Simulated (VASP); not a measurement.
# ZnO (zincite) with PBE: from relaxation to properties, part 2 of 2

Aim: relax ZnO (zincite) with PBE, compute its properties on that cell and hold them against experiment. The start is a cell from a database of measured crystal structures.

VASP 6.6.1, plane waves and PAW; the level of theory is named at each step.

So far, gap on the k-mesh (eV): 0.717 in steps 2, 3, 6, 7 and 8. The relaxed cell has a = 3.289, c = 5.302 Å (conventional setting).

## 9. Core levels (PBE)

Core levels shift with the potential at each site, so they tell like atoms on unlike sites apart.

Contents of INCAR:

```
SYSTEM = ZnO
PREC = Accurate
ENCUT = 520
EDIFF = 1E-06
NELM = 100
ISMEAR = 0
SIGMA = 0.05
LREAL = .FALSE.
ALGO = Normal
GGA = PE
NBANDS = 24
LORBIT = 11
LWAVE = .FALSE.
LCHARG = .FALSE.
KPAR = 4
ICORELEVEL = 1
```

Contents of POSCAR:

```
ZnO
1.0
    3.2885064752      0.0000000000      0.0000000000
   -1.6442532376      2.8479301480      0.0000000000
    0.0000000000      0.0000000000      5.3018776255
Zn O
2 2
Direct
    0.3333333333      0.6666666667      0.4996979181
    0.6666666667      0.3333333333      0.9996979181
    0.6666666667      0.3333333333      0.3793120819
    0.3333333333      0.6666666667      0.8793120819
```

Contents of KPOINTS:

```
Automatic mesh
0
Gamma
8 8 4
0 0 0
```

PAW data sets: Zn and O (PBE family, release 64).

Launch:

```console
mpirun -np 4 vasp_std
```

It took 19 s on 4 MPI ranks of AMD EPYC 7R43, shared host; peak memory 0.57 GiB.

These are scalar-relativistic Kohn-Sham levels of the ground state, with no core hole, so they are not binding energies.

Numbers from this step:

```
SCF cycles                     : 15
bands                          : 24
irreducible k-points           : 30
Fermi energy                   : 1.127 eV
pressure                       : 0.03717 GPa
gap on the k-mesh              : 0.7169 eV
least direct gap on the k-mesh : 0.7169 eV
```

Kohn-Sham core levels. Core levels, by row:

```tsv
atom	shell	level below the valence-band top (eV)
Zn1	1s	9518
Zn1	2s	1152
Zn1	2p	997.4
Zn1	3s	123.3
Zn1	3p	77.54
Zn2	1s	9518
Zn2	2s	1152
Zn2	2p	997.4
Zn2	3s	123.3
Zn2	3p	77.54
O3	1s	504.8
O4	1s	504.8
```

Atoms of one element give levels within 0.1 eV of each other.

## 10. A semilocal run for the hybrid's start

A hybrid converges badly from random orbitals, so a cheap semilocal run writes a WAVECAR on the same mesh first.

Contents of INCAR:

```
SYSTEM = ZnO
PREC = Accurate
ENCUT = 520
EDIFF = 1E-05
NELM = 100
ISMEAR = 0
SIGMA = 0.05
LREAL = .FALSE.
ALGO = Normal
GGA = PE
NBANDS = 24
LORBIT = 11
LWAVE = .TRUE.
LCHARG = .FALSE.
KPAR = 4
```

POSCAR is that of step 9.

Contents of KPOINTS:

```
Automatic mesh
0
Gamma
5 5 3
0 0 0
```

Launch:

```console
mpirun -np 4 vasp_std
```

Wall time 9.2 s (4 MPI ranks); peak memory 0.51 GiB; 34 s of CPU time.

This step gave:

* SCF cycles: 14
* irreducible k-points: 10
* free energy (TOTEN): -17.85 eV
* Fermi energy: 1.130 eV
* pressure: -0.1487 GPa
* gap on the k-mesh: 0.7135 eV
* least direct gap on the k-mesh: 0.7135 eV

The run ends at a pressure of -0.15 GPa, with forces up to 0.0088 eV/Å.

## 11. Bands along the symmetry lines (HSE06)

This step: HSE06; plane waves and PAW (Zn, O) (VASP 6.6.1).

HSE06 mixes in a quarter of exact exchange at short range, at far higher cost; in semiconductors this cures much of the gap error, while metals seldom gain.

Contents of INCAR:

```
SYSTEM = ZnO
PREC = Accurate
ENCUT = 520
EDIFF = 1E-06
NELM = 100
ISMEAR = 0
SIGMA = 0.05
LREAL = .FALSE.
ALGO = Normal
LHFCALC = .TRUE.
AEXX = 0.25
GGA = PE
HFSCREEN = 0.2
LASPH = .TRUE.
NBANDS = 24
PRECFOCK = Fast
LORBIT = 11
LWAVE = .FALSE.
LCHARG = .FALSE.
KPAR = 4
```

POSCAR is that of step 10.

KPOINTS is that of step 10.

Contents of KPOINTS_OPT:

```
Line mode
6
Line-mode
Reciprocal
  0.00000000   0.00000000   0.00000000 GAMMA
  0.50000000   0.00000000   0.00000000 M

  0.50000000   0.00000000   0.00000000 M
  0.33333333   0.33333333   0.00000000 K

  0.33333333   0.33333333   0.00000000 K
  0.00000000   0.00000000   0.00000000 GAMMA

  0.00000000   0.00000000   0.00000000 GAMMA
  0.00000000   0.00000000   0.50000000 A

  0.00000000   0.00000000   0.50000000 A
  0.50000000   0.00000000   0.50000000 L

  0.50000000   0.00000000   0.50000000 L
  0.33333333   0.33333333   0.50000000 H

  0.33333333   0.33333333   0.50000000 H
  0.00000000   0.00000000   0.50000000 A

  0.50000000   0.00000000   0.50000000 L
  0.50000000   0.00000000   0.00000000 M

  0.33333333   0.33333333   0.00000000 K
  0.33333333   0.33333333   0.50000000 H
```

The WAVECAR or CHGCAR of an earlier step is read.

Launch:

```console
mpirun -np 4 vasp_std
```

Wall time 32 min (4 MPI ranks); peak memory 1.1 GiB; 2.1 h of CPU time.

The PAW data sets were made with PBE, which is usual practice but a small mismatch for other functionals.

Numbers from this step:

```yaml
scf_cycles: 10
free_energy_toten: -22.74 eV
fermi_energy: -0.1109 eV
least_gap_on_mesh_and_path: 2.397 eV
least_direct_gap_on_mesh_and_path: 2.398 eV
```

Electronic bands along the path, in eV, zero at the valence-band top; v1 is the highest filled band, c1 the lowest empty one:

```tsv
point	v4	v3	v2	v1	c1	c2	c3
Γ	-0.80	-0.06	0.00	0.00	2.40	7.04	10.11
0.40 of the way	-1.40	-1.28	-0.34	-0.27	4.23	8.44	10.01
M	-2.90	-2.23	-1.32	-0.83	7.59	8.61	9.32
0.60 of the way	-3.28	-2.42	-1.63	-1.38	8.57	9.36	9.41
K	-3.75	-1.98	-1.98	-1.77	9.37	9.64	9.64
0.40 of the way	-2.91	-2.15	-0.95	-0.85	6.36	9.48	10.42
Γ	-0.80	-0.06	0.00	0.00	2.40	7.04	10.11
0.60 of the way	-0.63	-0.63	-0.16	-0.16	3.77	6.26	10.79
A	-0.39	-0.39	-0.39	-0.39	5.11	5.11	11.97
0.40 of the way	-1.17	-1.17	-0.77	-0.77	6.13	6.13	11.65
L	-1.50	-1.50	-1.38	-1.38	7.44	7.44	10.43
0.60 of the way	-2.36	-2.36	-1.24	-1.24	8.51	8.51	10.45
H	-2.80	-2.80	-1.21	-1.21	9.77	9.77	9.81
0.60 of the way	-1.25	-1.25	-0.96	-0.96	6.42	6.42	11.54
A	-0.39	-0.39	-0.39	-0.39	5.11	5.11	11.97
jump to L	-1.50	-1.50	-1.38	-1.38	7.44	7.44	10.43
0.40 of the way	-2.08	-1.92	-1.13	-1.10	7.20	8.08	9.99
M	-2.90	-2.23	-1.32	-0.83	7.59	8.61	9.32
jump to K	-3.75	-1.98	-1.98	-1.77	9.37	9.64	9.64
0.60 of the way	-3.42	-2.20	-1.46	-1.46	9.57	9.72	9.72
H	-2.80	-2.80	-1.21	-1.21	9.77	9.77	9.81
```

Of the projections kept (Zn, O), the largest for each band there; the rest of the weight can lie on other orbitals:

```tsv
point	v4	v3	v2	v1	c1	c2	c3
Γ	O 0.70	O 0.73	O 0.71	O 0.71	Zn 0.61	Zn 0.80	O 0.73
M	O 0.60	O 0.71	O 0.65	O 0.71	Zn 0.63	Zn 0.57	Zn 0.69
K	O 0.55	O 0.63	O 0.63	O 0.63	Zn 0.91	Zn 0.54	Zn 0.54
Γ	O 0.70	O 0.73	O 0.71	O 0.71	Zn 0.61	Zn 0.80	O 0.73
A	O 0.70	O 0.70	O 0.70	O 0.70	O 0.54	O 0.54	Zn 0.77
L	O 0.69	O 0.69	O 0.69	O 0.69	Zn 0.78	Zn 0.78	O 0.56
```

The gap moves by +1.68 eV against PBE, which ran on another mesh.

## 12. Bands along the symmetry lines (TB-mBJ)

This step: TB-mBJ; plane waves and PAW (Zn, O) (VASP 6.6.1).

Levels along the symmetry lines show where the bands peak and cross; KPOINTS_OPT computes them in the converged potential. TB-mBJ is a local potential fitted to gaps: it costs far less than a hybrid but gives no energy.

Contents of INCAR:

```
SYSTEM = ZnO
PREC = Accurate
ENCUT = 520
EDIFF = 1E-06
NELM = 150
ISMEAR = 0
SIGMA = 0.05
LREAL = .FALSE.
ALGO = Normal
METAGGA = MBJ
LASPH = .TRUE.
NBANDS = 32
LORBIT = 11
LWAVE = .FALSE.
LCHARG = .FALSE.
KPAR = 4
```

POSCAR is that of step 11.

Contents of KPOINTS:

```
Automatic mesh
0
Gamma
8 8 4
0 0 0
```

KPOINTS_OPT: that of step 11 with these lines changed.

```diff
@@ -1,3 +1,3 @@
 Line mode
-6
+16
 Line-mode
```

Launch:

```console
mpirun -np 4 vasp_std
```

Wall time 1.8 min (4 MPI ranks); peak memory 0.74 GiB.

This functional is a potential without an energy, so its energies, forces and stress mean nothing and are not read.

This step gave:

- SCF cycles: 48
- bands: 32
- irreducible k-points: 30
- Fermi energy: 2.560 eV
- least gap on mesh and path: 2.532 eV
- least direct gap on mesh and path: 2.532 eV

Electronic bands along the path, in eV, zero at the valence-band top; v1 is the highest filled band, c1 the lowest empty one:

```tsv
point	v4	v3	v2	v1	c1	c2	c3
Γ	-0.67	-0.09	0.00	0.00	2.53	7.10	9.75
0.47 of the way	-1.21	-1.19	-0.38	-0.30	4.49	8.67	9.73
M	-2.31	-1.91	-1.01	-0.72	7.42	8.49	9.30
0.47 of the way	-2.56	-1.96	-1.20	-0.96	8.00	8.93	9.37
K	-2.95	-1.56	-1.56	-1.39	9.34	9.34	9.46
0.47 of the way	-1.95	-1.51	-0.61	-0.57	5.52	9.26	10.02
Γ	-0.67	-0.09	0.00	0.00	2.53	7.10	9.75
0.47 of the way	-0.58	-0.58	-0.08	-0.08	3.28	6.48	10.30
A	-0.33	-0.33	-0.33	-0.33	4.93	4.93	11.90
0.53 of the way	-1.11	-1.11	-0.83	-0.83	6.39	6.39	11.19
L	-1.27	-1.27	-1.17	-1.17	7.48	7.48	10.09
0.53 of the way	-1.78	-1.78	-1.10	-1.10	8.26	8.26	10.14
H	-2.15	-2.15	-1.08	-1.08	9.61	9.61	9.70
0.53 of the way	-1.12	-1.12	-0.92	-0.92	6.49	6.49	11.30
A	-0.33	-0.33	-0.33	-0.33	4.93	4.93	11.90
jump to L	-1.27	-1.27	-1.17	-1.17	7.48	7.48	10.09
0.47 of the way	-1.81	-1.68	-0.94	-0.90	7.23	8.13	9.67
M	-2.31	-1.91	-1.01	-0.72	7.42	8.49	9.30
jump to K	-2.95	-1.56	-1.56	-1.39	9.34	9.34	9.46
0.47 of the way	-2.75	-1.58	-1.34	-1.34	9.44	9.44	9.52
H	-2.15	-2.15	-1.08	-1.08	9.61	9.61	9.70
```

Of the projections kept (Zn, O), the largest for each band there; the rest of the weight can lie on other orbitals:

```tsv
point	v4	v3	v2	v1	c1	c2	c3
Γ	O 0.57	O 0.61	O 0.59	O 0.59	Zn 0.65	Zn 0.81	O 0.70
M	Zn 0.62	O 0.52	Zn 0.50	O 0.58	Zn 0.66	Zn 0.51	Zn 0.74
K	Zn 0.80	Zn 0.54	Zn 0.54	Zn 0.51	Zn 0.58	Zn 0.58	Zn 0.93
Γ	O 0.57	O 0.61	O 0.59	O 0.59	Zn 0.65	Zn 0.81	O 0.70
A	O 0.58	O 0.58	O 0.58	O 0.58	Zn 0.50	Zn 0.50	Zn 0.79
L	O 0.54	O 0.54	O 0.54	O 0.54	Zn 0.79	Zn 0.79	O 0.53
```

The gap moves by +1.82 eV against PBE.

## 13. Results

```yaml
relaxed_volume: 12.41 Å³/atom
relaxed_conventional_cell_a_b_c: 3.289, 3.289, 5.302 Å; angles 90.0, 90.0, 120.0°
space_group_after_relaxing_within_0p02_a: P6_3mc (No. 186)
band_gap: 0.717 eV, direct
gap_among_the_points_of_the_dos_mesh_alone_an_upper_bound: 0.717 eV
highest_zone_centre_mode: 509 cm⁻¹
strongest_peak_of_eps_2_mean_over_directions: 10.3 eV
shallowest_level_of_the_frozen_cores: Zn1 3p, 77.5 eV deep
band_gap_hse06: 2.40 eV, direct
band_gap_tb_mbj: 2.53 eV, direct
```

In words: With PBE, ZnO (zincite) relaxes to 12.41 Å³/atom in space group P6_3mc (held by the symmetry of the run) and has a direct gap of 0.717 eV (2.40 eV with HSE06). Against the listed cell the volume lies +4.3 % (a +1.2 %, c +1.8 %). Zone-centre phonons (PBE): Mean Born effective charge: Zn1 2.19, O3 -2.19 e. Zone-centre phonons (PBE): The highest mode in this list at Γ, 509.2 cm⁻¹, is mostly motion of O (99 % of the kinetic energy). Bands along the symmetry lines (HSE06): On this path the gap is direct, 2.40 eV, with the valence top at Γ and the conduction bottom at Γ. Bands along the symmetry lines (TB-mBJ): On this path the gap is direct, 2.53 eV, with the valence top at Γ and the conduction bottom at Γ. The other levels ran on the cell relaxed with PBE, and without spin-orbit coupling unless named. The gaps belong to a cell whose volume lies +4.3 % from the listed one, and gaps move with volume, which bears on their distance from experiment. Semilocal functionals usually underestimate gaps. Modes at Γ alone can't show that the crystal is stable at other wave vectors, and the LO-TO splitting is not included. No search among competing phases was made, and a listed structure need not be the one stable at ambient conditions. All values are for a static lattice at zero temperature.

Calculation against experiment:

```
                   quantity  measured              PBE            HSE06           TB-mBJ
     lattice constant a (Å)   3.24945   3.289 (+1.2 %)                -                -
     lattice constant c (Å)   5.20574   5.302 (+1.8 %)                -                -
  band gap (least gap) (eV)      3.38  0.72 (-2.66 eV)  2.40 (-0.98 eV)  2.53 (-0.85 eV)
 Raman mode, E2(low) (cm⁻¹)        95      93 (-1.9 %)                -                -
  Raman mode, A1(TO) (cm⁻¹)       374     351 (-6.3 %)                -                -
Raman mode, E2(high) (cm⁻¹)     434.6     404 (-7.0 %)                -                -
```

Cost of the run behind each band gap, in core time: PBE 4.5 min, HSE06 2.1 h, TB-mBJ 7.1 min.

Measured values from arxiv:0808.0492 (2008), pmc:10652265 (2023) and pmc:6864518 (2019).

Verdict: Measured modes were matched to the nearest mode of that symmetry; at PBE, 3 of them have a partner, and the computed frequencies miss them by 5.1 % on average (mean signed -5.1 %), which is fair agreement. The lattice constant a is off by +1.2 %: fair agreement. The lattice constant c is off by +1.8 %: fair agreement. For the band gap, of the levels listed nearest comes TB-mBJ (-0.85 eV, a clear miss) and farthest PBE (-2.66 eV, a clear miss). Zero-point and thermal motion shift the measured gap. The grades are ours: good and fair within 0.7 and 1.5 % for the lattice constant a, 0.8 and 2 % for the lattice constant c and 3 and 7 % for the Raman mode. For lattice constants and Raman mode the calculation has a static lattice, without zero-point motion or thermal expansion (measured at up to 300 K). As a rule both would widen the computed cell, so the excess over experiment is if anything larger than shown.

[Lines on the potential files, build, host, timing and source positions are cut from VASP's logs without a mark.]

[Logs are printed without paths, hosts, clocks, repeated set-up lines and the standing remarks that a program may print on its own settings, such as how far it seeks lower states.]

[Hosts, paths, dates, database ids (printed as entryN), source tags and the programs' standing remarks are cut or masked in the printed files.]

[A measured line is paired with the nearest computed mode of its activity, which favours agreement.]
